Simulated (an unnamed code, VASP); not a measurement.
# AlAs: VASP beside the unnamed code, part 2 of 2

One calculation is typed for both programs; each brings its own data sets. How far apart do they land? The cell is taken from a series of runs on this material, whose earlier steps may have relaxed, scaled, displaced or heated it; both programs get it as it stands.

VASP 6.6.1 and the unnamed code.

So far: The starting structure; VASP: zone-centre phonons, LDA.

**3. The unnamed code: zone-centre phonons, LDA**

Level of this step: the unnamed code beside VASP: Kohn-Sham DFT, plane waves, LDA (unnamed code).

The unnamed code runs on its default PAW (the set named soft_2) files.

The same cell, functional (in two slightly different forms) and mesh now go to the unnamed code, which takes its cutoff from its data sets.

Contents of input.yaml:

```yaml
crystal:
  lattice:
    - [0.0, 2.8135552145, 2.8135552145]
    - [2.8135552145, 0.0, 2.8135552145]
    - [2.8135552145, 2.8135552145, 0.0]
  atoms:
    - { symbol: Al, position: [0.0, 0.0, 0.0] }
    - { symbol: As, position: [0.25, 0.25, 0.25] }
kpoints:
  mp_grid: { grid: [8, 8, 8] }
hamiltonian:
  xc: lda
scf:
  occupations: { method: fixed }
output:
  eigenvalues: true
phonons:
  method: dfpt
  dielectric: true
  rigid_motions: translations
```

Started as:

```bash
dft run input.yaml --threads 8 --pin off --max-ram 16384MiB --backend cpu --events-out ev --progress --plain --runs-dir out
```

Numbers of over 12 decimals in the logs are rounded to 6 here.

What it wrote:

```text
Engine: dft, aarch64-unknown-linux-gnu
Pseudopotentials: kind: paw
Pseudopotential: Al, paw, valence charge 3, recommended cutoff 420 eV (normal), Al.paw
Pseudopotential: As, paw, valence charge 15, recommended cutoff 420 eV (normal), As.paw
Functional definition: SPW92
  exchange = slater_x
  correlation = pw_c
Crystal: 2 atoms, lattice volume = 44.545 Å³
Basis set: ecut = 420 eV, 893 PW (Γ), exchange–correlation on 54×54×54 points (8 copies of the dense FFT grid, shifted against one another)
Bands: 13, of which v1, the nominal top of the filled ones, is band 9 counted from 1 (8 counted from 0)
Symmetry: 24 space group operations
k-points: 95 of 512 (irreducible under 4 space group operations, time reversal used)
Non-local potential: Al, projectors of the file, l = 0: 2, l = 1: 2, l = 2: 1
Non-local potential: As, projectors of the file, l = 0: 2, l = 1: 2, l = 2: 3, l = 3: 1
PAW form: soft (Blöchl's): semilocal exchange-correlation on the pseudo side does not see the compensation charge
PAW frozen core: Al, regenerated for the run's functional, and the local potential with it (the file was generated under x = pbe(κ = 0.804, μ = 0.219515), c = pbe(β = 0.066725))
PAW frozen core: As, regenerated for the run's functional, and the local potential with it (the file was generated under x = pbe(κ = 0.804, μ = 0.219515), c = pbe(β = 0.066725))
PAW one-centre angular grid: Al, 110 points (default); XC on 64 Gauss nodes
PAW one-centre angular grid: As, 590 points (default); XC on 64 Gauss nodes
Initial density: superposition of atomic densities (neutral atoms: chi_scale 0, normalization atom), corrected by the library's trained network
Initial wavefunctions: pseudopotential atomic-orbital guess
Functional: x = slater, c = lda
SCF iter   1: F=—  HF=-5287.491126 eV  |F-HF|=—  |Δ(HF+E_count)|=         —  Δρ=3.98e-3  dr2=3.72e-3  ethr=1.77e-3  ⟨swp⟩=4.9  Hψ=6386  notcnv=0  defer=173
preconditioner: auto → none  [insulator: Δε(μ)=1.314 eV  Ē_g=9.953 eV  n_scr=14 (ndim 8)  ℏωp=15.7 eV  f_vac=0.004  ε∞_Penn≈3.5]
SCF iter   2: F=—  HF=-5287.490061 eV  |F-HF|=—  |Δ(HF+E_count)|=   1.07e-3  Δρ=2.00e-3  dr2=8.32e-4  ethr=2.07e-5  ⟨swp⟩=2.0  Hψ=2255  notcnv=0  defer=180
SCF iter   3: F=—  HF=-5287.489955 eV  |F-HF|=—  |Δ(HF+E_count)|=   1.06e-4  Δρ=1.90e-4  dr2=2.40e-5  ethr=4.62e-6  ⟨swp⟩=1.6  Hψ=1298  notcnv=0  defer=161
SCF iter   4: F=—  HF=-5287.489949 eV  |F-HF|=—  |Δ(HF+E_count)|=   5.91e-6  Δρ=2.78e-5  dr2=2.80e-7  ethr=1.34e-7  ⟨swp⟩=2.0  Hψ=1522  notcnv=0
SCF iter   5: F=—  HF=-5287.489949 eV  |F-HF|=—  |Δ(HF+E_count)|=   2.26e-7  Δρ=7.88e-6  dr2=3.43e-8  ethr=1.56e-9  ⟨swp⟩=2.0  Hψ=2090  notcnv=0
SCF iter   6: F=—  HF=-5287.489949 eV  |F-HF|=—  |Δ(HF+E_count)|=   6.06e-8  Δρ=2.69e-6  dr2=2.78e-9  ethr=1.90e-10  ⟨swp⟩=2.0  Hψ=2090  notcnv=0
SCF iter   7: F=—  HF=-5287.489949 eV  |F-HF|=—  |Δ(HF+E_count)|=   1.41e-9  Δρ=7.62e-7  dr2=1.49e-10  ethr=1.54e-11  ⟨swp⟩=2.0  Hψ=2090  notcnv=0
SCF iter   8: F=-5287.489949 eV  HF=-5287.489949 eV  |F-HF|=1.73e-11  |Δ(HF+E_count)|=  8.19e-12  Δρ=2.78e-7  dr2=1.50e-11  ethr=1.00e-12  ⟨swp⟩=7.1  Hψ=6686  notcnv=0
SCF 1 converged in 8 iterations: F = -5287.489949 eV  dr2 = 1.50e-11
  greatest PAW one-centre occupation: 0.999 electrons in one spin orbital (limit 2), on the As atom at site 1 (counted from 0), in its partial waves of l = 2
DFPT response loops at Γ: preconditioner auto → none (the input reference at scf.mixing.eps_inf says where Resta's filter doesn't serve); β = 0.50; Broyden in place of MSR1
── the response to a field inside a basis, on 8×8×8 k-points: an SCF that follows is theirs, and a resumed run solves both again ──
Bands: 10, of which v1, the nominal top of the filled ones, is band 9 counted from 1 (8 counted from 0)
k-points: 60 of 512 (irreducible under 6 space group operations, time reversal used)
Initial density: handed on by an earlier stage of this run
Initial wavefunctions: pseudopotential atomic-orbital guess (no wavefunctions were taken with the density)
Eigensolver: Dense (60 Hₖ)
SCF iter   1: F=—  HF=-5287.490165 eV  |F-HF|=—  |Δ(HF+E_count)|=         —  Δρ=9.70e-5  dr2=4.05e-6  ethr=1.00e-1
preconditioner: auto → none  [insulator: Δε(μ)=1.524 eV  Ē_g=7.716 eV  n_scr=14 (ndim 8)  ℏωp=15.7 eV  f_vac=0.001  ε∞_Penn≈5.2]
SCF iter   2: F=—  HF=-5287.490163 eV  |F-HF|=—  |Δ(HF+E_count)|=   2.14e-6  Δρ=4.92e-5  dr2=6.91e-7  ethr=2.25e-8
SCF iter   3: F=—  HF=-5287.490163 eV  |F-HF|=—  |Δ(HF+E_count)|=   1.08e-7  Δρ=1.88e-5  dr2=1.03e-7  ethr=3.84e-9
SCF iter   4: F=-5287.490163 eV  HF=-5287.490163 eV  |F-HF|=9.82e-11  |Δ(HF+E_count)|=   1.73e-8  Δρ=8.77e-7  dr2=1.69e-10  ethr=5.69e-10
SCF 1 converged in 4 iterations: F = -5287.490163 eV  dr2 = 1.69e-10
DFPT response loops at Γ: mixed as the last ones told, above
WARN: field response: ε∞ stands inside a basis, on 8×8×8 points; the force constants stand on the 8×8×8 k-mesh, whose period is 11.23 times the interband length at k = (0.0000, 0.0000, 0.0000), direct gap 1.990 eV, under 14: take them and everything formed from them as unconverged, and compare with a denser kpoints.mp_grid
SCF converged after 8 iterations
Free energy (F): -5287.489949 eV
Harris-Foulkes:  -5287.489949 eV  (|F-HF|=1.73e-11)
Internal energy: -5287.489949 eV  (E = F + TS)
E sigma→0 (E₀):  -5287.489949 eV
Fermi energy:    6.317829 eV
--- Per-component energies (eV) ---
  E_band       = -269.277257
  E_kinetic    = 127.844174
  E_local      = -2108.609597  (includes V_loc(G=0)·N_el)
  E_nonlocal   = -654.071178
  E_hartree    = 1126.394392
  E_xc         = -118.645969
  E_vxc        = -109.370849  (∫ρ·V_xc dr)
  E_paw        = -2197.477563  (= ΣΔE_a)
  E_vpaw       = 222.141562  (= ΣTr[D̂ρ^β])
  E_aug_tail   = 0.000004  (compensation charges beyond the density's cutoff)
  E_ewald      = -1465.055159
  E_core_change = 2.130947  (= ΣΔE_core)
  E_smearing   = -0.000000  (= −TS)
  E_closure    = -0.000000  (closes the sum)
  Σ components = -5287.489949   (vs F -5287.489949, Δ=0.00e0)
--- Band table (eV; the first three rows and the last of 95) ---
  k-point 0: bands = [... 5 lower, -5.6921, 6.3178, 6.3178, 6.3178, 8.3079, 10.6161, 10.6161, 10.6161]
  k-point 1: bands = [... 5 lower, -5.5368, 4.8587, 6.1550, 6.1550, 9.0754, 10.9005, 10.9005, 11.0057]
  k-point 2: bands = [... 5 lower, -5.1053, 2.8731, 5.8343, 5.8343, 8.8887, 11.2367, 11.2367, 12.7483]
  k-point 94: bands = [... 5 lower, -3.6563, 1.1815, 3.0607, 3.4297, 10.5793, 11.9826, 12.0075, 12.3262]
--- Phonons (Γ-DFPT): 2 representative perturbations + reference, on 95 of 512 k-points (Σ response iterations 6) ---
  k mesh reduced under 4 symmetry operations, with k and −k counted as one. Each operation leaves every solved perturbation unchanged. A smaller set is not considered because the run solves the response to a homogeneous field
  ASR residual: 3.561e-4 → 0.000e0 eV/Å²; symmetrization residual: 1.634e-6 eV/Å²
  ASR residual per site (eV/Å²): 1.17e-5 3.56e-4
  Γ frequencies (cm⁻¹): 0.00 0.00 0.00 358.90 358.90 358.90
  ε∞ (high-frequency dielectric tensor):
        9.436751     0.000000     0.000000
        0.000000     9.436751     0.000000
        0.000000     0.000000     9.436751
  ε⁰ (static dielectric tensor: ions relaxed, cell fixed):
       11.430673     0.000000     0.000000
        0.000000    11.430673     0.000000
        0.000000     0.000000    11.430673
  ε⁰ − ε∞ (ionic part):
        1.993922    -0.000000    -0.000000
       -0.000000     1.993922     0.000000
       -0.000000     0.000000     1.993922
  softest optical mode at Γ: 358.90 cm⁻¹; the repairs (sum rule, projections) moved no ω² at Γ by more than (1.18 cm⁻¹)²
  Born effective charges Z* (e; rows j = field, columns β = displacement):
    site 0:
         2.14765   -0.00000   -0.00000
        -0.00000    2.14765    0.00000
        -0.00000   -0.00000    2.14765
    site 1:
        -2.14765    0.00000    0.00000
         0.00000   -2.14765   -0.00000
         0.00000    0.00000   -2.14765
  Z* charge neutrality: 2.390e-4 e pre-enforcement
  solved inside a basis spanned on kpoints, on 8×8×8 k-points, its susceptibility summed on 12×12×12: ε∞ is read to err by 3.0e-2, Z* by 1.6e-2 e (field_mesh: kpoints solves on kpoints); Z* is corrected for what the basis lacks
  optical modes at Γ without the LO–TO term, one row a degenerate level:
      ω (cm⁻¹)  modes    IR ((D/Å)²/amu)
        358.90      3            16.0925
  optical modes at Γ + LO–TO along q̂ = [1.0000, 0.0000, 0.0000]:
      ω (cm⁻¹)  modes    IR ((D/Å)²/amu)
        358.90      2            10.7283
        395.01      1             5.3642
  optical modes at Γ + LO–TO along q̂ = [0.0000, 1.0000, 0.0000]:
      ω (cm⁻¹)  modes    IR ((D/Å)²/amu)
        358.90      2            10.7283
        395.01      1             5.3642
  optical modes at Γ + LO–TO along q̂ = [0.0000, 0.0000, 1.0000]:
      ω (cm⁻¹)  modes    IR ((D/Å)²/amu)
        358.90      2            10.7283
        395.01      1             5.3642
```

Wall time 32 s (8 threads of Arm Neoverse N1, overloaded host); peak memory 0.52 GiB.

**4. Side by side**

Known differences besides the potentials themselves: the two LDA forms differ slightly; fixed occupations in the unnamed code, narrow Gaussian smearing in VASP; VASP's response is taken on the typed mesh, the unnamed code refines its own for the field response alone; the data sets hold 18 valence electrons in the unnamed code (on its default PAW (the set named soft_2) files) and 8 in VASP; the cutoff is 420 eV in the unnamed code and 500 eV in VASP; VASP's log shows a relativistic correction to its local exchange, the unnamed code's none. Total energies have different zeros and are not compared.

The two programs side by side:

| quantity | unnamed code | VASP | difference |
| --- | --- | --- | --- |
| ε∞ xx | 9.44 | 9.97 | -5.35 % |
| ε∞ yy | 9.44 | 9.97 | -5.35 % |
| ε∞ zz | 9.44 | 9.97 | -5.35 % |
| Born charge of Al1 (mean of the diagonal) (e) | 2.15 | 2.15 | 0.00 |
| Born charge of As2 (mean of the diagonal) (e) | -2.15 | -2.15 | 0.00 |
| optical mode 1 to 3 (cm⁻¹) | 358.9 | 361.4 | -0.68 % |

Modes are paired by rising frequency, not by their patterns, so a pair may set unlike modes beside each other; they are those without the splitting of longitudinal modes.

**5. What came out**

* difference in ε∞ xx (zone-centre phonons, LDA): -5.3 %

What this shows: The difference in ε∞ xx is -5.3 % (zone-centre phonons, LDA), beyond the 5 % picked in this series as the mark of a large difference. The data sets hold unlike numbers of valence electrons (18 in the unnamed code and 8 in VASP), so part of the differences may come from the potentials. What causes the difference of the zone-centre phonons, LDA pair stays open here. How closely two codes agree says nothing of how well the functional describes the real material.

**A fault in the set-up: too coarse a k mesh for the dielectric tensor**

The run discussed here is shown in an earlier part, not in this one.

The dielectric tensor of VASP's phonon run of AlAs at LDA comes from a 8×8×8 mesh. It converges far more slowly with the k mesh than the energy does, because the transitions with the least energy weigh most and often lie in a small part of the zone. VASP doesn't warn of that, so only denser meshes can show it.

The rerun has a denser mesh (without the modes, to save time). Changes to INCAR:

```diff
-IBRION = 8
-KPAR = 2
+KPAR = 4
```

KPOINTS:

```
Automatic mesh
0
Gamma
16 16 16
0 0 0
```

KPAR shares the k points among the ranks. Before and after:

| run | k mesh | ε∞ xx | Born charge xx of the first Al (e) | Born charge xx of the first As (e) |
| --- | --- | --- | --- | --- |
| first run | 8×8×8 | 9.970 | 2.151 | -2.151 |
| the same again | 8×8×8 | 9.970 | 2.151 | -2.151 |
| test | 12×12×12 | 9.480 | 2.124 | -2.124 |
| rerun | 16×16×16 | 9.432 | 2.122 | -2.122 |

The last step of the series changes these results by at most 0.048 in ε∞ and 0.002 e, which is about how well the rerun is converged in this setting. The first run was on 2 MPI ranks of Intel Xeon 6975P-C (Granite Rapids), shared host. The new runs used another build of VASP 6.6.1, on 4 MPI ranks of AMD EPYC (Zen 3) in a virtual machine, shared host.

ε∞ xx goes from 9.970 to 9.432 (-5.4 %). The new values replace the first ones. The other numbers above are still those of the first settings.

Beside the unnamed code, whose run is unchanged and keeps its own mesh (differences are the unnamed code less VASP):

| quantity | unnamed code | VASP, first | VASP, rerun | difference, first | difference, rerun |
| --- | --- | --- | --- | --- | --- |
| ε∞ xx | 9.437 | 9.970 | 9.432 | -0.533 | +0.005 |
| mean Born charge of the first Al (e) | 2.148 | 2.151 | 2.122 | -0.003 | +0.026 |
| mean Born charge of the first As (e) | -2.148 | -2.151 | -2.122 | +0.003 | -0.026 |

The rerun lies closer to the unnamed code in some rows, and farther from it in others.

[Lines on the potential files, build, host, timing and source positions are cut from VASP's logs without a mark.]

[Logs are printed without paths, hosts, clocks, repeated set-up lines and the standing remarks that a program may print on its own settings, such as how far it seeks lower states.]

[Hosts, paths, dates, database ids (printed as entryN), source tags and the programs' standing remarks are cut or masked in the printed files.]

[VASP runs that did not converge can be left out without a line of their own.]
